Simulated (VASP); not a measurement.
# TiC in VASP: single point with PBE

Aim: the single point of TiC with PBE.

Everything below comes from runs of VASP 6.6.1. Logs are shortened: lines on timing, memory, paths and dates and some standing lists are left out, and cuts for length are marked.

## (1) The cell of the first run

The cell holds a slab with vacuum, 6 atoms: a = 3.054 Å, b = 3.054 Å, c = 12.233 Å, α = 90.00°, β = 90.00°, γ = 60.00°.

## (2) Single point, PBE

File INCAR:

```
SYSTEM = TiC
PREC     = Accurate       ! precision mode
ENCUT    = 520            ! plane-wave cutoff, eV
EDIFF    = 1E-6           ! SCF threshold, eV
ISMEAR   = -1             ! smearing method
SIGMA    = 0.1            ! smearing width, eV
LREAL    = .False.        ! projectors in reciprocal space
LASPH    = .True.         ! aspherical terms in the spheres
NELM     = 120            ! most SCF steps
ALGO     = Normal         ! electronic algorithm
ISIF     = 2              ! what is computed and relaxed
LWAVE    = .False.        ! write WAVECAR
LCHARG   = .False.        ! write CHGCAR
LDIPOL   = .True.       
IDIPOL   = 3            
DIPOL    = 0.5 0.5 0.500
GGA      = PE             ! functional
NBANDS   = 33             ! bands
GGA_COMPAT= .False.      
NELMDL   = -8
```

File KPOINTS:

```
regular mesh
0
Gamma
  6 6 1
  0 0 0
```

File POSCAR:

```
TiC
1.0
    3.0537110000      0.0000000000      0.0000000000
    1.5268555000      2.6445913018      0.0000000000
    0.0000000000      0.0000000000     12.2333614766
Ti C
3 3
Direct
    0.0000000000      0.0000000000      0.2452310435
    0.6666666667      0.6666666667      0.4490462087
    0.3333333333      0.3333333333      0.6528613739
    0.3333333333      0.3333333333      0.3471386261
    1.0000000000      0.0000000000      0.5509537913
    0.6666666667      0.6666666667      0.7547689565
```

Potentials or basis: VASP PAW PBE potentials, release 64 (Ti_sv, C).

Launch:

```sh
> cat potpaw_PBE.64/Ti_sv/POTCAR potpaw_PBE.64/C/POTCAR > POTCAR
> mpirun -np 1 vasp_std > vasp.out
```

OUTCAR:

```text
SYSTEM = TiC
   PREC = Accurate
   ENCUT = 520
   EDIFF = 1E-6
   ISMEAR = -1
   LREAL = .False.
   LASPH = .True.
   NELM = 120
   ISIF = 2
   GGA = PE
   NELMDL = -8

 ion  position               nearest neighbor table
   1  0.000  0.000  0.245-   4 2.16   4 2.16   4 2.16
   2  0.667  0.667  0.449-   4 2.16   4 2.16   5 2.16   5 2.16   5 2.16   4 2.16
   3  0.333  0.333  0.653-   6 2.16   5 2.16   6 2.16   5 2.16   5 2.16   6 2.16
   4  0.333  0.333  0.347-   2 2.16   1 2.16   2 2.16   1 2.16   1 2.16   2 2.16
   5  0.000  0.000  0.551-   3 2.16   2 2.16   3 2.16   2 2.16   3 2.16   2 2.16
   6  0.667  0.667  0.755-   3 2.16   3 2.16   3 2.16

  LATTYP: Found a hexagonal cell.
 ALAT       =     3.0537110000
 C/A-ratio  =     4.0060639257

  Lattice vectors:

 A1 = (  -1.5268555000,  -2.6445913018,   0.0000000000)
 A2 = (   3.0537110000,   0.0000000000,   0.0000000000)
 A3 = (   0.0000000000,   0.0000000000,  12.2333614766)

Analysis of symmetry for initial positions (statically):
=====================================================================
 Subroutine PRICEL returns:
 Original cell was already a primitive cell.

 Routine SETGRP: Setting up the symmetry group for a
 hexagonal supercell.

 Subroutine GETGRP returns: Found  6 space group operations
 (whereof  6 operations were pure point group operations)
 out of a pool of 24 trial point group operations.

The static configuration has the point symmetry C_3v.

Analysis of symmetry for dynamics (positions and initial velocities):
=====================================================================
 Subroutine PRICEL returns:
 Original cell was already a primitive cell.

 Routine SETGRP: Setting up the symmetry group for a
 hexagonal supercell.

 Subroutine GETGRP returns: Found  6 space group operations
 (whereof  6 operations were pure point group operations)
 out of a pool of 24 trial point group operations.

The dynamic configuration has the point symmetry C_3v.

 Subroutine INISYM returns: Found  6 space group operations
 (whereof  6 operations are pure point group operations),
 and found     1 'primitive' translations

----------------------------------------------------------------------------------------

                                     Primitive cell

  volume of cell :      98.7944

  direct lattice vectors                    reciprocal lattice vectors
     3.053711000  0.000000000  0.000000000     0.327470412 -0.189065131  0.000000000
     1.526855500  2.644591302  0.000000000     0.000000000  0.378130261  0.000000000
     0.000000000  0.000000000 12.233361477     0.000000000  0.000000000  0.081743681

  length of vectors
     3.053711000  3.053711000 12.233361477     0.378130261  0.378130261  0.081743681

  position of ions in fractional coordinates (direct lattice)
     0.000000000  0.000000000  0.245231043
     0.666666667  0.666666667  0.449046209
     0.333333333  0.333333333  0.652861374
     0.333333333  0.333333333  0.347138626
     0.000000000  0.000000000  0.550953791
     0.666666667  0.666666667  0.754768957

  ion indices of the primitive-cell ions
   primitive index   ion index
                 1           1
                 2           2
                 3           3
                 4           4
                 5           5
                 6           6

----------------------------------------------------------------------------------------

 KPOINTS: regular mesh

Automatic generation of k-mesh.
 Grid dimensions read from file:
 generate k-points for:    6    6    1

 Generating k-lattice:

  Cartesian coordinates                     Fractional coordinates (reciprocal lattice)
     0.054578402 -0.031510855  0.000000000     0.166666667 -0.000000000  0.000000000
     0.000000000  0.063021710  0.000000000     0.000000000  0.166666667  0.000000000
     0.000000000  0.000000000  0.081743681     0.000000000  0.000000000  1.000000000

  Length of vectors
     0.063021710  0.063021710  0.081743681

  Shift w.r.t. Gamma in fractional coordinates (k-lattice)
     0.000000000  0.000000000  0.000000000

 Subroutine IBZKPT returns following result:
 ===========================================

 Found      7 irreducible k-points:

 Following reciprocal coordinates:
            Coordinates               Weight
  0.000000  0.000000  0.000000      1.000000
  0.166667  0.000000  0.000000      6.000000
  0.333333  0.000000  0.000000      6.000000
  0.500000 -0.000000  0.000000      3.000000
  0.333333  0.166667  0.000000      6.000000
  0.500000  0.166667  0.000000     12.000000
 -0.333333  0.333333  0.000000      2.000000
   k-points           NKPTS =      7   k-points in BZ     NKDIM =      7   number of bands    NBANDS=     33
   number of dos      NEDOS =    301   number of ions     NIONS =      6
   total plane-waves  NPLWV =  55296
   dimension x,y,z NGX =    24 NGY =   24 NGZ =   96
   dimension x,y,z NGXF=    48 NGYF=   48 NGZF=  192
   ions per type =               3   3
   NGX,Y,Z   is equivalent  to a cutoff of  13.07, 13.07, 13.05 a.u.
   NGXF,Y,Z  is equivalent  to a cutoff of  26.13, 26.13, 26.09 a.u.
 SYSTEM =  TiC
   PREC   = accura    normal or accurate (medium, high low for compatibility)
   ISTART =      0    job   : 0-new  1-cont  2-samecut
   ICHARG =      2    charge: 1-file 2-atom 10-const
   ISPIN  =      1    spin polarized calculation?
   LNONCOLLINEAR =      F non collinear calculations
   LSORBIT =      F    spin-orbit coupling
   LASPH  =      T    aspherical Exc in radial PAW
   ENCUT  =  520.0 eV  38.22 Ry    6.18 a.u.   5.68  5.68 22.75*2*pi/ulx,y,z
   NELM   =    120;   NELMIN=  2; NELMDL= -8     # of ELM steps
   EDIFF  = 0.1E-05   stopping-criterion for ELM
   LREAL  =      F    real-space projection
   EDIFFG = 0.1E-04   stopping-criterion for IOM
   NSW    =      0    number of steps for IOM
   IBRION =     -1    ionic relax: 0-MD 1-quasi-New 2-CG
   NFREE  =      0    steps in history (QN), initial steepest desc. (CG)
   ISIF   =      2    stress and relaxation
   ISYM   =      2    0-nonsym 1-usesym 2-fastsym
   POTIM  = 0.5000    time-step for ionic-motion
   TEBEG  =    0.0;   TEEND  =   0.0 temperature during run
   PSTRESS=    0.0 pullay stress
   NELECT =      48.0000    total number of electrons
   NUPDOWN=      -1.0000    fix difference up-down
   EMIN   =  10.00;   EMAX   =-10.00  energy-range for DOS
   EFERMI =   0.00;   METHOD = LEGACY
   ISMEAR =    -1;   SIGMA  =   0.10  broadening in eV -4-tet -1-fermi 0-gaus
   EFERMI_NEDOS =   21; number of points for ismear=-14 and -15
   IALGO  =     38    algorithm
   IMIX   =      4    mixing-type and parameters
     AMIX     =   0.40;   BMIX     =  1.00
     AMIX_MAG =   1.60;   BMIX_MAG =  1.00
  volume/ion in A,a.u.               =      16.47       111.12
  Fermi-wavevector in a.u.,A,eV,Ry     =   1.286998  2.432073 22.536192  1.656363
  Thomas-Fermi vector in A             =   2.419039
   LORBIT       =      0    0 simple, 1 ext, 2 COOP (PROOUT), +10 PAW based schemes
   GGA     = PE    functional components
   LHFCALC =     F    Hartree Fock is set to
   AEXX    =    0.0000 exact exchange contribution
   IVDW    =     0    specifies the selected vdW correction
   LEPSILON=     F    determine dielectric tensor
   LRPA    =     F    only Hartree local field effects (RPA)
 non-spin polarized calculation
  energy-cutoff  :      520.00
  volume of cell :       98.79
 maximum number of plane-waves:      2697
 NGX is ok and might be reduce to    24

 number of electron      47.9999991 magnetization

 dipolmoment           0.000000      0.000000      0.123177 electrons x Angstroem

 Free energy of the ion-electron system (eV)
  ---------------------------------------------------
  ext. energy  EPLUGINS =         0.00000000
  ---------------------------------------------------
  free energy    TOTEN  =       -50.30976231 eV

  energy without entropy =      -50.12085117  energy(sigma->0) =      -50.21530674

 E-fermi :   3.9664     XC(G=0):  -9.3112

 val. band max:        3.9009614435   @ k =  -0.3333   0.3333   0.0000
 cond. band min:       3.9878485312   @ k =   0.1667   0.0000   0.0000
 fundamental gap:      0.0868870877
 Fermi energy:         3.9663501309

 k-point     1 :       0.0000    0.0000    0.0000
  band No.  band energies     occupation
      1     -53.1054      2.00000
      2     -52.6396      2.00000
      3     -52.2953      2.00000
      4     -29.5173      2.00000
      5     -29.1217      2.00000
      6     -29.1217      2.00000
[... 25 lines left out ...]
     32       6.5836      0.00000
     33       6.9090      0.00000

 k-point     2 :       0.1667    0.0000    0.0000
  band No.  band energies     occupation
      1     -53.0937      2.00000
      2     -52.6269      2.00000
      3     -52.2828      2.00000
      4     -29.4990      2.00000
      5     -29.2126      2.00000
      6     -29.1421      2.00000
[... 25 lines left out ...]
     32       6.7140      0.00000
     33       7.1647      0.00000

 k-point     3 :       0.3333    0.0000    0.0000
  band No.  band energies     occupation
      1     -53.0701      2.00000
      2     -52.6014      2.00000
      3     -52.2577      2.00000
      4     -29.4657      2.00000
      5     -29.3859      2.00000
      6     -29.1828      2.00000
[... 25 lines left out ...]
     32       6.8009      0.00000
     33       7.5474      0.00000

 k-point     4 :       0.5000   -0.0000    0.0000
  band No.  band energies     occupation
      1     -53.0583      2.00000
      2     -52.5886      2.00000
      3     -52.2450      2.00000
      4     -29.4758      2.00000
      5     -29.4465      2.00000
      6     -29.2031      2.00000
[... 25 lines left out ...]
     32       7.0796      0.00000
     33       7.4622      0.00000

 k-point     5 :       0.3333    0.1667    0.0000
  band No.  band energies     occupation
      1     -53.0760      2.00000
      2     -52.6078      2.00000
      3     -52.2639      2.00000
      4     -29.4729      2.00000
      5     -29.3262      2.00000
      6     -29.1913      2.00000
[... 25 lines left out ...]
     32       7.0391      0.00000
     33       7.6114      0.00000

 k-point     6 :       0.5000    0.1667    0.0000
  band No.  band energies     occupation
      1     -53.0583      2.00000
      2     -52.5886      2.00000
      3     -52.2451      2.00000
      4     -29.4494      2.00000
      5     -29.4257      2.00000
      6     -29.2511      2.00000
[... 25 lines left out ...]
     32       7.3383      0.00000
     33       7.6846      0.00000

 k-point     7 :      -0.3333    0.3333    0.0000
  band No.  band energies     occupation
      1     -53.0524      2.00000
      2     -52.5822      2.00000
      3     -52.2388      2.00000
      4     -29.4346      2.00000
      5     -29.3772      2.00000
      6     -29.3593      2.00000
[... 25 lines left out ...]
     32       7.1829      0.00000
     33       7.6942      0.00000

------------------------ aborting loop because EDIFF is reached ----------------------------------------

 vacuum level on the upper side and lower side of the slab       (xc-potential included)        -0.723        -3.795

  FORCE on cell =-STRESS in cart. coord.  units (eV):
  Direction    XX          YY          ZZ          XY          YZ          ZX
  --------------------------------------------------------------------------------------
  -------------------------------------------------------------------------------------
  Total       -1.2137986     -1.2137986     -2.8534447     -0.0000000      0.0000000      0.0000000
  in kB      -19.6845235    -19.6845235    -46.2751401     -0.0000000      0.0000000      0.0000000
  external PRESSURE =     -28.5480624 kB  Pullay stress =       0.0000000 kB

 VOLUME and BASIS-vectors are now :
 -----------------------------------------------------------------------------
  energy-cutoff  :      520.00
  volume of cell :       98.79
      direct lattice vectors                 reciprocal lattice vectors
     3.053711000  0.000000000  0.000000000     0.327470412 -0.189065131  0.000000000
     1.526855500  2.644591302  0.000000000     0.000000000  0.378130261  0.000000000
     0.000000000  0.000000000 12.233361477     0.000000000  0.000000000  0.081743681

 POSITION                                       TOTAL-FORCE (eV/Angst)
 -----------------------------------------------------------------------------------
      0.00000      0.00000      3.00000        -0.000000      0.000000      1.650274
      3.05371      1.76306      5.49334         0.000000     -0.000000      0.019544
      1.52686      0.88153      7.98669        -0.000000     -0.000000      0.656688
      1.52686      0.88153      4.24667        -0.000000      0.000000     -1.789910
      0.00000      0.00000      6.74002        -0.000000     -0.000000      0.336988
      3.05371      1.76306      9.23336        -0.000000     -0.000000     -0.873584
 -----------------------------------------------------------------------------------
    total drift:                               -0.000000     -0.000000      0.044718

  FREE ENERGIE OF THE ION-ELECTRON SYSTEM (eV)
  ---------------------------------------------------
  free  energy   TOTEN  =       -50.3097623061 eV

  energy  without entropy=      -50.1208511719  energy(sigma->0) =      -50.21530674

 vacuum level on the upper side and lower side of the slab         8.771         5.583
```

Run time: 35 s. Hardware: 1 thread of Intel Xeon 8481C, shared host; peak memory 0.22 GiB.

Results:

```yaml
Free_energy: -50.3098 eV
Largest_force: 1.790 eV/Å
Band_gap_on_the_k_mesh: zero (bands 24 and 25 overlap by 0.46 eV)
```

Forces in eV/Å, atoms in the order of the input:
```
Ti   0.000  0.000  1.650
Ti   0.000  0.000  0.020
Ti   0.000  0.000  0.657
C    0.000  0.000 -1.790
C    0.000  0.000  0.337
C    0.000  0.000 -0.874
```

Levels at points of the mesh, in eV from the Fermi level:
| k point | band 22 | band 23 | band 24 | band 25 | band 26 | band 27 |
| --- | --- | --- | --- | --- | --- | --- |
| (0.00, 0.00, 0.00) | -0.78 | -0.19 | 0.39 | 0.39 | 1.12 | 1.12 |
| (0.50, 0.00, 0.00) | -1.55 | -1.37 | 0.25 | 0.29 | 0.44 | 1.49 |

Caveat: the k points lie up to 0.40 Å⁻¹ apart.

The gap in the log of VASP goes by the Fermi energy; the results here count the filled bands.

A second look at the settings:

There is a warning in the output of the VASP run above:

```
The minimum charge density times volume of the cell along the axis
of the dipole correction is larger 1E-1, which could mean that your
workfunction is not accurate as there is no field free region in
your cell. Please consider either increasing the size of your cell
along the dipole correction (vacuum dimension) or perhaps
increasing the precision of your calculation.
```

The vacuum is too thin. The density hasn't died away where the dipole correction puts its step in the potential, so the correction isn't reliable.

The run was repeated with 8 Å more vacuum around the slab, and nothing else changed.

The warning no longer appears.

|  | first run | second run |
| --- | --- | --- |
| dipole moment along the normal (e·Å) | 0.123 | 0.096 |
| energy per atom, σ → 0 (eV) | -8.3692 | -8.3727 |
| largest force on an atom (eV/Å) | 1.790 | 1.785 |

With the change the dipole moment falls by 0.027 e·Å and the energy per atom falls by 0.0035 eV. As far as this setting goes, the second run's values are the better ones. The other settings are as before, and weren't tested.

Both runs used VASP 6.6.1, the later one in a build with local bug fixes that don't change this comparison. The second took 66 s on one core of an Intel Xeon 6975P-C, on a shared host.
